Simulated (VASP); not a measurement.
Crystal: SiTe3.

```
Si Te
1.0
    -3.21767    3.21767    3.21767
     3.21767   -3.21767    3.21767
     3.21767    3.21767   -3.21767
Si Te
1 3
Direct
  0.00000 0.00000 0.00000
  0.00000 0.50000 0.50000
  0.50000 0.00000 0.50000
  0.50000 0.50000 0.00000
```

```yaml
Program: VASP 6.6.1
Task: relaxation of cell and atoms
Functional: PBE
Potentials_or_basis: VASP PAW PBE potentials, release 64 (Si, Te)
Cutoff: 600 eV
k_mesh: 4 × 4 × 4
Occupations: gaussian, width 0.1 eV
Spin: no spin polarisation
```

At the start: pressure -4.6 GPa; volume 33.31 Å³/atom.

Q: Where does the relaxation end?

A: Over 3 steps the energy falls by 60.8 meV/atom and the volume is 29.47 Å³/atom (-11.5 %); space group Im-3m (No. 229, to 0.05 Å).

The path:
```tsv
step	energy change (eV)	largest force (eV/Å)	pressure (GPa)	volume (Å³)
1	0.0000	0.0000	-4.56	133.25
2	-0.2371	0.0000	0.93	115.79
3	-0.2433	0.0000	0.03	117.90
```

Final structure:
```
Si Te
1.0
    -3.08898    3.08898    3.08898
     3.08898   -3.08898    3.08898
     3.08898    3.08898   -3.08898
Si Te
1 3
Direct
  0.00000 0.00000 0.00000
  0.00000 0.50000 0.50000
  0.50000 0.00000 0.50000
  0.50000 0.50000 0.00000
```

Time and hardware: the PBE cell relaxation behind this (4 atoms in its input) needed 43 s of wall time on one MPI rank of AMD EPYC 9R45 (Zen 5). Launch command: `mpirun -np 1 vasp_std > vasp.out`. The host was shared, so the time is rough.

Refining the calculation:

There is a warning in the output of the VASP run above:

```
Your highest band is occupied at some k-points! Unless you are
performing a calculation for an insulator or semiconductor, without
unoccupied bands, you have included TOO FEW BANDS!! Please increase
the parameter NBANDS in file INCAR to ensure that the highest band
is unoccupied at all k-points. It is always recommended to include
a few unoccupied bands to accelerate the convergence of
molecular-dynamics runs (even for insulators or semiconductors),
since the presence of unoccupied bands improves wavefunction
prediction and helps to suppress 'band-crossings'.
```

With 15 bands the highest one wasn't always empty. A run without an empty band can't tell whether further states should be occupied, and if they should, its results are off.

So the calculation was run again with this line in the INCAR, and nothing else changed:

```
NBANDS = 21
```

The warning no longer appears.

|  | first run | second run |
| --- | --- | --- |
| energy per atom, σ → 0 (eV) | -3.4621 | -3.4648 |
| relaxed volume per atom (Å³) | 29.47 | 29.42 |

With the change the energy per atom falls by 0.0027 eV. As far as this setting goes, the second run's values are the better ones. But the second run ends far from its input cell, whose plane waves it kept, so it should be relaxed again from there. The other settings and the input cell are as before, and weren't tested.

Both runs used VASP 6.6.1, the later one in a build with local bug fixes that don't change this comparison. The second took 60 s on one core of an Intel Xeon 6975P-C, on a shared host.
